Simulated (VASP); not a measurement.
# Quasiparticle energies of ZnSe (Stilleite) in VASP, part 2 of 3

How does the gap of ZnSe (Stilleite) change from the starting functional to GW? The cell is of the zinc-blende type, one of the forms listed for this formula. The start is a cell from a database of measured crystal structures.

VASP 6.6.1, plane waves and PAW; the level of theory is named at each step.

So far, gap on the k-mesh (eV): step 3 (empty bands, k-mesh 4×4×4) 1.27.

## Step 4: G0W0, k-mesh 4×4×4

This step: G0W0 on PBE; plane waves and PAW (Zn_GW, Se_GW) (VASP 6.6.1).

G0W0 keeps orbitals and screening fixed and shifts each of the lowest NBANDSGW levels once.

Input file INCAR:

```
SYSTEM = ZnSe
PREC = Accurate
ENCUT = 350
ISMEAR = 0
SIGMA = 0.01
LREAL = .FALSE.
GGA = PE
NBANDS = 104
ALGO = EVGW0
NELMGW = 1
ENCUTGW = 100
NOMEGA = 48
PRECFOCK = Fast
NBANDSGW = 24
LWAVE = .FALSE.
LCHARG = .FALSE.
```

Input file POSCAR:

```
ZnSe
1.0
    0.0000000000      2.8338000000      2.8338000000
    2.8338000000      0.0000000000      2.8338000000
    2.8338000000      2.8338000000      0.0000000000
Zn Se
1 1
Direct
    0.0000000000      0.0000000000      0.0000000000
    0.2500000000      0.2500000000      0.2500000000
```

Input file KPOINTS:

```
Automatic mesh
0
Gamma
4 4 4
0 0 0
```

Potentials, in the order of the species: Zn_GW and Se_GW (PBE family, release 64).

On the command line:

```console
$ mpirun -np 8 vasp_std
```

Output:

```text
[banner, memory and clock lines left out]
running    8 mpi-ranks, on    1 nodes
 distrk:  each k-point on    8 cores,    1 groups
 distr:  one band on    1 cores,    8 groups

 POSCAR found type information on POSCAR ZnSe
 POSCAR found :  2 types and       2 ions
 [... a notice as in an earlier step ...]

|                                                                             |
|           W    W    AA    RRRRR   N    N  II  N    N   GGGG   !!!           |
|           W    W   A  A   R    R  NN   N  II  NN   N  G    G  !!!           |
|           W    W  A    A  R    R  N N  N  II  N N  N  G       !!!           |
|           W WW W  AAAAAA  RRRRR   N  N N  II  N  N N  G  GGG   !            |
|           WW  WW  A    A  R   R   N   NN  II  N   NN  G    G                |
|           W    W  A    A  R    R  N    N  II  N    N   GGGG   !!!           |
|                                                                             |
|     The default for ENCUTGWSOFT is different in this version of VASP.       |
|     please manually set ENCUTGWSOFT =100 in the INCAR file.                 |
|                                                                             |

 LDA part: xc-table for (Slater+PW92), standard interpolation
 found WAVECAR, reading the header
 POSCAR, INCAR and KPOINTS ok, starting setup
 FFT: planning ... GRIDC
 FFT: planning ... GRID_SOFT
 FFT: planning ... GRID
 reading WAVECAR
 the WAVECAR file was read successfully
 initial charge from wavefunction
 available memory per node:     68.27 GB, setting MAXMEM to     69912

 The Fermi energy was updated, please check that it is located mid-gap
 values below the HOMO (VB) or above the LUMO (CB) will cause erroneous energies
 E-fermi :   3.3088

 calculate exact exchange contribution
 the WAVEDER file was read successfully
energies w=
    0.000    0.000    0.527    0.000    1.051    0.000    1.572    0.000
    2.086    0.000    2.593    0.000    3.091    0.000    3.581    0.000
    4.061    0.000    4.533    0.000    4.996    0.000    5.451    0.000
[... 3 lines left out ...]
   11.381    0.000   11.916    0.000   12.479    0.000   13.076    0.000
   13.712    0.000   14.397    0.000   15.139    0.000   15.950    0.000
   16.844    0.000   17.840    0.000   18.961    0.000   20.238    0.000
   21.711    0.000   23.435    0.000   25.486    0.000   27.974    0.000
   31.059    0.000   34.990    0.000   40.171    0.000   47.308    0.000
   57.747    0.000   74.427    0.000  105.206    0.000  180.612    0.000
 responsefunction array rank=     120
 LDA part: xc-table for (Slater+PW92), standard interpolation

 min. memory requirement per mpi rank     81.6 MB, per node    653.1 MB

 allocating   6 responsefunctions rank=   120
 shmem allocating  48 responsefunctions rank=   120
 response function shared by NCSHMEM nodes    1
 Doing            6  frequencies on each core in blocks of           48
NQ=   1    0.0000    0.0000    0.0000,
|.........|.........|.........|.........|.........|.........|.........|.........
 performed        149000 updates of chi_q(r,r)
[... 26 lines left out ...]
|.........|.........|.........|.........|.........|.........|.........|.........
 performed       2231000 updates of chi_q(r,r)
 total number of BLAS operations        195.19 Gflops
 resolving degeneracies of screened two electron integrals

 calculate QP shifts <psi_nk| G(iteration)W_0 |psi_nk>: iteration 1
 entering main loop
```

Wall time 8 s (8 MPI ranks of Intel Xeon 6975P-C (Granite Rapids), shared host); peak memory 1.1 GiB.

Parts of OUTCAR (step 4):

```text
The static configuration has the point symmetry T_d .

 Found      8 irreducible k-points:

   k-points           NKPTS =      8   k-points in BZ     NKDIM =     64   number of bands    NBANDS=    104

   NELECT =      18.0000    total number of electrons

 E-fermi :   3.3088

 QP shifts <psi_nk| G(iteration)W_0 |psi_nk>: iteration 1
 for sc-GW calculations column KS-energies equals QP-energies in previous step
 and V_xc(KS)=  KS-energies - (<T + V_ion + V_H > + <T+V_H+V_ion>^1  + <V_x>^1)
 k-point   1 :       0.0000    0.0000    0.0000
  band No.  KS-energies  QP-energies   sigma(KS)   V_xc(KS)     V^pw_x(r,r')   Z            occupation Imag(sigma)
    ...
      6      -3.5254      -5.3593     -23.2185     -20.5031     -31.9448       0.6754       2.0000       0.1980
      7       2.6760       2.0322     -14.4114     -13.5650     -16.6357       0.7606       2.0000       0.0920
      8       2.6760       2.0322     -14.4114     -13.5650     -16.6357       0.7606       2.0000       0.0920
      9       2.6760       2.0322     -14.4114     -13.5650     -16.6357       0.7606       2.0000       0.0920
     10       3.9417       4.4258      -9.7255     -10.3488      -6.0456       0.7766       0.0000      -0.0839
     11       8.4535       8.7579      -9.3537      -9.7527      -5.0288       0.7630       0.0000      -0.1159
     12       8.4535       8.7579      -9.3537      -9.7527      -5.0288       0.7630       0.0000      -0.1159
     13       8.4535       8.7579      -9.3537      -9.7527      -5.0288       0.7630       0.0000      -0.1159
    ...

 k-point   2 :       0.2500    0.0000    0.0000
  band No.  KS-energies  QP-energies   sigma(KS)   V_xc(KS)     V^pw_x(r,r')   Z            occupation Imag(sigma)
    ...
      6      -3.5252      -5.3609     -23.2114     -20.5002     -31.9425       0.6771       2.0000       0.1988
      7      -0.3808      -1.1518     -13.6364     -12.5791     -16.6310       0.7291       2.0000       0.1289
      8       2.1974       1.5223     -14.0321     -13.1400     -16.2762       0.7568       2.0000       0.0953
      9       2.1974       1.5223     -14.0321     -13.1400     -16.2762       0.7568       2.0000       0.0953
     10       5.4013       5.8528      -9.7817     -10.3654      -5.9386       0.7736       0.0000      -0.0902
     11       9.0859       9.3930      -9.4805      -9.8856      -5.0401       0.7583       0.0000      -0.1271
     12       9.0859       9.3930      -9.4805      -9.8856      -5.0401       0.7583       0.0000      -0.1271
     13       9.2265       9.5347      -9.7187     -10.1282      -5.2917       0.7527       0.0000      -0.1331
    ...

 k-point   3 :       0.5000    0.0000    0.0000
  band No.  KS-energies  QP-energies   sigma(KS)   V_xc(KS)     V^pw_x(r,r')   Z            occupation Imag(sigma)
    ...
      6      -3.3644      -5.1593     -23.0792     -20.4304     -31.7506       0.6776       2.0000       0.2097
      7      -2.5635      -3.2895     -11.5830     -10.5490     -14.8080       0.7022       2.0000       0.2292
      8       1.8054       1.1082     -13.7572     -12.8316     -16.0504       0.7532       2.0000       0.0987
      9       1.8054       1.1082     -13.7572     -12.8316     -16.0504       0.7532       2.0000       0.0987
     10       5.1964       5.6165      -9.6329     -10.1737      -5.8273       0.7769       0.0000      -0.0912
     11       9.0343       9.2752      -9.3068      -9.6234      -4.9630       0.7610       0.0000      -0.1249
     12       9.0343       9.2752      -9.3068      -9.6234      -4.9630       0.7610       0.0000      -0.1249
     13      11.2354      11.2933      -8.6376      -8.7157      -3.6933       0.7404       0.0000      -0.2133
    ...

[... 7 parts as in an earlier step ...]

[... 5 further parts left out ...]
```

This step gave:

```
quasiparticle gap on the mesh                 : 2.394 eV
smallest direct quasiparticle gap on the mesh : 2.394 eV
gap of the starting orbitals on the mesh      : 1.266 eV
```

GW takes the gap from 1.266 to 2.394 eV. Spin-orbit coupling is left out. The value holds for 104 bands, ENCUTGW = 100 eV and this mesh, and isn't shown to be converged in them.

## Step 5: Ground state, k-mesh 6×6×6

This step: PBE; plane waves and PAW (Zn_GW, Se_GW) (VASP 6.6.1).

Many-body steps start from the orbitals of a self-consistent run, here PBE. EDIFF is tight for accurate orbitals, and a narrow smearing avoids fractional occupations.

Input file INCAR:

```
SYSTEM = ZnSe
PREC = Accurate
ENCUT = 350
EDIFF = 1E-08
NELM = 100
ISMEAR = 0
SIGMA = 0.01
LREAL = .FALSE.
ALGO = Normal
GGA = PE
NBANDS = 15
LORBIT = 11
LWAVE = .TRUE.
LCHARG = .FALSE.
KPAR = 8
```

POSCAR is that of step 4.

Input file KPOINTS:

```
Automatic mesh
0
Gamma
6 6 6
0 0 0
```

On the command line:

```console
$ mpirun -np 8 vasp_std
```

Output:

```text
[banner, memory and clock lines left out]
running    8 mpi-ranks, on    1 nodes
[...]
[... a notice as in an earlier step ...]

 LDA part: xc-table for (Slater+PW92), standard interpolation
 POSCAR, INCAR and KPOINTS ok, starting setup
[...]
entering main loop
       N       E                     dE             d eps       ncg     rms          rms(c)
DAV:   1     0.107381219155E+03    0.10738E+03   -0.69311E+03   487   0.153E+03
DAV:   2     0.332055039334E+00   -0.10705E+03   -0.10017E+03   544   0.272E+02
DAV:   3    -0.620898846569E+01   -0.65410E+01   -0.64887E+01   737   0.681E+01
DAV:   4    -0.631124588936E+01   -0.10226E+00   -0.10224E+00   561   0.715E+00
[...]
DAV:  12    -0.601700259269E+01   -0.82006E-06   -0.94324E-07   645   0.110E-02    0.896E-04
DAV:  13    -0.601700288364E+01   -0.29095E-06   -0.21015E-07   571   0.302E-03    0.244E-04
DAV:  14    -0.601700288512E+01   -0.14841E-08   -0.92212E-09   493   0.220E-03
   1 F= -.60170029E+01 E0= -.60170029E+01  d E =-.105300E-71
 writing wavefunctions
```

Run time: 1.4 s. Hardware: 8 MPI ranks; peak memory 1.1 GiB; 7.1 s of CPU time.

From OUTCAR (step 5):

```text
  Total        0.5968000      0.5968000      0.5968000      0.0000000      0.0000000      0.0000000
  in kB       21.0088291     21.0088291     21.0088291      0.0000000      0.0000000      0.0000000
  external PRESSURE =      21.0088291 kB  Pullay stress =       0.0000000 kB

 POSITION                                       TOTAL-FORCE (eV/Angst)
 -----------------------------------------------------------------------------------
      0.00000      0.00000      0.00000        -0.000000     -0.000000     -0.000000
      1.41690      1.41690      1.41690         0.000000      0.000000      0.000000
 -----------------------------------------------------------------------------------
    total drift:                               -0.000001     -0.000001      0.000000

  FREE ENERGIE OF THE ION-ELECTRON SYSTEM (eV)
  ---------------------------------------------------
  free  energy   TOTEN  =        -6.0170028851 eV

  energy  without entropy=       -6.0170028851  energy(sigma->0) =       -6.01700289

[... 1 part as in an earlier step ...]

[... 2 further parts left out ...]
[key lines of the parts left out:]
E-fermi :   2.7736
```

The cell has a gap of 1.28 eV on this mesh and a pressure of +2.1 GPa, which holds the misfit of the given cell and coordinates with this functional, and any error of cutoff, mesh and data sets. Spin-orbit coupling is left out, which can shift or reorder these edges.

## Step 6: Empty bands, k-mesh 6×6×6

The empty bands are made again, for the run that follows.

Input file INCAR:

```
SYSTEM = ZnSe
PREC = Accurate
ENCUT = 350
ISMEAR = 0
SIGMA = 0.01
LREAL = .FALSE.
GGA = PE
NBANDS = 104
ALGO = Exact
NELM = 1
LWAVE = .TRUE.
LCHARG = .FALSE.
LOPTICS = .TRUE.
NEDOS = 1000
CSHIFT = 0.1
```

POSCAR is that of step 5.

KPOINTS is that of step 5.

On the command line:

```console
$ mpirun -np 8 vasp_std
```

Output:

```text
[... set-up lines as in an earlier step ...]
 entering main loop
       N       E                     dE             d eps       ncg     rms          rms(c)
DIA:   1    -0.601700289671E+01   -0.60170E+01    0.00000E+00     0   0.000E+00
   1 F= -.60170029E+01 E0= -.60170029E+01  d E =-.610223E-15
 writing wavefunctions
 optical routines
 imaginary and real dielectric function
 recalculating local potential from charge density
 direction            1
 direction            2
 direction            3
```

The job ended after 2.6 s (8 MPI ranks; peak memory 1.1 GiB).

OUTCAR, selected parts (step 6):

```text
  Total        0.5956460      0.5956460      0.5956460     -0.0000000      0.0000000     -0.0000000
  in kB       20.9682048     20.9682048     20.9682048     -0.0000000      0.0000000     -0.0000000
  external PRESSURE =      20.9682048 kB  Pullay stress =       0.0000000 kB

  FREE ENERGIE OF THE ION-ELECTRON SYSTEM (eV)
  ---------------------------------------------------
  free  energy   TOTEN  =        -6.0170028967 eV

  energy  without entropy=       -6.0170028967  energy(sigma->0) =       -6.01700290

[... 2 parts as in an earlier step ...]

[... 2 further parts left out ...]
[key lines of the parts left out:]
E-fermi :   2.6991
```

## Step 7: G0W0, k-mesh 6×6×6

This step: G0W0 on PBE; plane waves and PAW (Zn_GW, Se_GW) (VASP 6.6.1).

The mesh goes to 6×6×6.

Input file INCAR:

```
SYSTEM = ZnSe
PREC = Accurate
ENCUT = 350
ISMEAR = 0
SIGMA = 0.01
LREAL = .FALSE.
GGA = PE
NBANDS = 104
ALGO = EVGW0
NELMGW = 1
ENCUTGW = 100
NOMEGA = 48
PRECFOCK = Fast
NBANDSGW = 24
LWAVE = .FALSE.
LCHARG = .FALSE.
```

POSCAR is that of step 6.

KPOINTS is that of step 6.

On the command line:

```console
$ mpirun -np 8 vasp_std
```

Output:

```text
[banner, memory and clock lines left out]
running    8 mpi-ranks, on    1 nodes
[...]
[... a notice as in an earlier step ...]

 [... a notice as in an earlier step ...]

 LDA part: xc-table for (Slater+PW92), standard interpolation
 found WAVECAR, reading the header
 POSCAR, INCAR and KPOINTS ok, starting setup
[...]
reading WAVECAR
 the WAVECAR file was read successfully
 initial charge from wavefunction
 available memory per node:     68.28 GB, setting MAXMEM to     69919

 The Fermi energy was updated, please check that it is located mid-gap
 values below the HOMO (VB) or above the LUMO (CB) will cause erroneous energies
 E-fermi :   3.2869

 calculate exact exchange contribution
 the WAVEDER file was read successfully
energies w=
    0.000    0.000    0.532    0.000    1.061    0.000    1.586    0.000
    2.105    0.000    2.617    0.000    3.120    0.000    3.614    0.000
    4.099    0.000    4.575    0.000    5.042    0.000    5.502    0.000
[...]
total number of BLAS operations        874.72 Gflops
NQ=  12   -0.3333    0.3333    0.0000,
|.........|.........|.........|.........|.........|.........|.........|.........
[... 15 lines left out ...]
|.........|.........|.........|.........|.........|.........|.........|.........
 performed      15572000 updates of chi_q(r,r)
 total number of BLAS operations       1332.04 Gflops
 resolving degeneracies of screened two electron integrals

 calculate QP shifts <psi_nk| G(iteration)W_0 |psi_nk>: iteration 1
 entering main loop
```

Wall time 46 s (8 MPI ranks); peak memory 1.7 GiB; 6 min of CPU time.

OUTCAR, selected parts (step 7):

```text
 QP shifts <psi_nk| G(iteration)W_0 |psi_nk>: iteration 1
 for sc-GW calculations column KS-energies equals QP-energies in previous step
 and V_xc(KS)=  KS-energies - (<T + V_ion + V_H > + <T+V_H+V_ion>^1  + <V_x>^1)
 k-point   1 :       0.0000    0.0000    0.0000
  band No.  KS-energies  QP-energies   sigma(KS)   V_xc(KS)     V^pw_x(r,r')   Z            occupation Imag(sigma)
    ...
      6      -3.5234      -5.4037     -23.2649     -20.5044     -31.9437       0.6812       2.0000       0.1776
      7       2.6485       1.9780     -14.4464     -13.5685     -16.4610       0.7638       2.0000       0.0724
      8       2.6485       1.9780     -14.4464     -13.5685     -16.4610       0.7638       2.0000       0.0724
      9       2.6485       1.9780     -14.4464     -13.5685     -16.4610       0.7638       2.0000       0.0724
     10       3.9253       4.4295      -9.7136     -10.3520      -6.3443       0.7898       0.0000      -0.0617
     11       8.4461       8.7960      -9.3062      -9.7583      -5.0898       0.7740       0.0000      -0.0988
     12       8.4461       8.7960      -9.3062      -9.7583      -5.0898       0.7740       0.0000      -0.0988
     13       8.4461       8.7960      -9.3062      -9.7583      -5.0898       0.7740       0.0000      -0.0988
    ...

[... 1 part as in an earlier step ...]

[... 2 further parts left out ...]
[key lines of the parts left out:]
E-fermi :   3.2869
```

The gap is now 2.452 eV, +58 meV against the GW run before. Spin-orbit coupling is left out.

## Step 8: Ground state, k-mesh 8×8×8

This step: PBE; plane waves and PAW (Zn_GW, Se_GW) (VASP 6.6.1).

Many-body steps start from the orbitals of a self-consistent run, here PBE. A small SIGMA keeps every occupation at zero or full.

Input file INCAR:

```
SYSTEM = ZnSe
PREC = Accurate
ENCUT = 350
EDIFF = 1E-08
NELM = 100
ISMEAR = 0
SIGMA = 0.01
LREAL = .FALSE.
ALGO = Normal
GGA = PE
NBANDS = 15
LORBIT = 11
LWAVE = .TRUE.
LCHARG = .FALSE.
KPAR = 8
```

POSCAR is that of step 7.

Input file KPOINTS:

```
Automatic mesh
0
Gamma
8 8 8
0 0 0
```

On the command line:

```console
$ mpirun -np 8 vasp_std
```

Output:

```text
[... set-up lines as in an earlier step ...]
 entering main loop
       N       E                     dE             d eps       ncg     rms          rms(c)
DAV:   1     0.107358739867E+03    0.10736E+03   -0.72253E+03   898   0.153E+03
DAV:   2     0.240462854784E+00   -0.10712E+03   -0.99960E+02  1003   0.274E+02
DAV:   3    -0.620755549898E+01   -0.64480E+01   -0.63953E+01  1299   0.689E+01
DAV:   4    -0.631410894893E+01   -0.10655E+00   -0.10652E+00  1084   0.726E+00
[...]
DAV:  12    -0.602237004136E+01   -0.79541E-06   -0.91365E-07  1158   0.129E-02    0.909E-04
DAV:  13    -0.602237032988E+01   -0.28852E-06   -0.21891E-07   982   0.318E-03    0.240E-04
DAV:  14    -0.602237033067E+01   -0.78944E-09   -0.93041E-09   954   0.241E-03
   1 F= -.60223703E+01 E0= -.60223703E+01  d E =-.125470E-72
 writing wavefunctions
```

The job ended after 1.8 s (8 MPI ranks; peak memory 1.1 GiB; 9 s of CPU time).

Parts of OUTCAR (step 8):

```text
  Total        0.5940439      0.5940439      0.5940439      0.0000000      0.0000000     -0.0000000
  in kB       20.9118042     20.9118042     20.9118042      0.0000000      0.0000000     -0.0000000
  external PRESSURE =      20.9118042 kB  Pullay stress =       0.0000000 kB

  FREE ENERGIE OF THE ION-ELECTRON SYSTEM (eV)
  ---------------------------------------------------
  free  energy   TOTEN  =        -6.0223703307 eV

  energy  without entropy=       -6.0223703307  energy(sigma->0) =       -6.02237033

[... 2 parts as in an earlier step ...]

[... 2 further parts left out ...]
[key lines of the parts left out:]
E-fermi :   2.7706
```

The cell has a gap of 1.28 eV on this mesh and a pressure of +2.1 GPa, which holds the misfit of the given cell and coordinates with this functional, and any error of cutoff, mesh and data sets. Spin-orbit coupling is left out, which can shift or reorder these edges.

## Rerun on a finer frequency grid

VASP gave no warning about it, but the frequency grid of the run of step 4 is coarse. NOMEGA = 48 has to cover frequencies up to 181 eV, and near 10 eV its points are 0.48 eV apart. A coarse grid also brings a wide broadening, because the default CSHIFT goes as OMEGAMAX/NOMEGA, and that shifts the quasiparticle levels.

The rerun takes more frequencies, sets the end of the grid's dense part (OMEGAMAX), and fixes CSHIFT so that grid and broadening can be tested one at a time. After a fresh ground state and empty bands, the GW step runs with these changes:

```diff
-NOMEGA = 48
+NOMEGA = 384
+MAXMEM = 1400
+OMEGAMAX = 30
+CSHIFT = 0.2
```

MAXMEM only caps each rank's memory. Started by `mpirun -np 4 vasp_std`, it gives these band edges in OUTCAR:

```text
 k-point   1 :       0.0000    0.0000    0.0000
  band No.  KS-energies  QP-energies   sigma(KS)   V_xc(KS)     V^pw_x(r,r')   Z            occupation Imag(sigma)
    ...
      9       2.6760       2.0534     -14.3969     -13.5650     -16.6356       0.7485       2.0000       0.0376
     10       3.9417       4.4113      -9.7386     -10.3488      -6.0456       0.7696       0.0000      -0.0483
```

All runs of the test:

| run | NOMEGA | OMEGAMAX (eV) | CSHIFT (eV) | spacing near 10 eV (eV) | gap (eV) | wall time |
| --- | --- | --- | --- | --- | --- | --- |
| first run | 48 | default | default | 0.48 | 2.394 | 8 s |
| the same again | 48 | default | default | 0.48 | 2.394 | 27 s |
| test | 192 | 30 | 0.4 | 0.29 | 2.393 | 31 s |
| test | 192 | 30 | 0.2 | 0.29 | 2.358 | 30 s |
| rerun | 384 | 30 | 0.2 | 0.15 | 2.358 | 37 s |
| test | 384 | 30 | 0.1 | 0.15 | 2.351 | 36 s |

Doubling the grid from 192 to 384 points moves the gap by under 1 meV. Halving the broadening from 0.4 to 0.2 eV moves it by 35 meV, and halving it again by 7 meV. The rerun is thus converged in the frequency integration to about 0.02 eV. The first run was on 8 MPI ranks of Intel Xeon 6975P-C (Granite Rapids), shared host. The new runs used another build of VASP 6.6.1, on 4 MPI ranks of AMD EPYC (Zen 3) in a virtual machine, shared host.

Each of these GW runs was repeated in this way:

| run | first gap (eV) | rerun (eV) | change (eV) | NOMEGA | last doubling (eV) | wall time, on various hosts |
| --- | --- | --- | --- | --- | --- | --- |
| G0W0 on PBE, 4×4×4 mesh (step 4) | 2.394 | 2.358 | -0.036 | 48 → 384 | 0.000 | 8 s (8 ranks) → 37 s (4 ranks) |
| G0W0 on PBE, 6×6×6 mesh (step 7) | 2.452 | 2.436 | -0.016 | 48 → 384 | 0.000 | 46 s (8 ranks) → 2.5 min (8 ranks) |

The coarse grids put every gap too high, by 0.02 to 0.04 eV. The reruns' values replace them. Differences between these gaps change by up to 0.020 eV. Anything else that rests on VASP's first quasiparticle levels still carries the first grid's error. The reruns keep the bands, response cutoff and k mesh of the first, so they say nothing about convergence in those.

(Continued in part 3 of 3.)

[Lines on the potential files, build, host, timing and source positions are cut from VASP's logs without a mark.]

[Logs are printed without paths, hosts, clocks, repeated set-up lines and the standing remarks that a program may print on its own settings, such as how far it seeks lower states.]

[Hosts, paths, dates, database ids (printed as entryN), source tags and the programs' standing remarks are cut or masked in the printed files.]

[Pressures printed for these runs are not shown converged in the cutoff: they can be off by several GPa and have the wrong sign.]

[In band tables of VASP the shares of atoms and orbitals are scaled to a sum of 1 inside the atoms' spheres.]
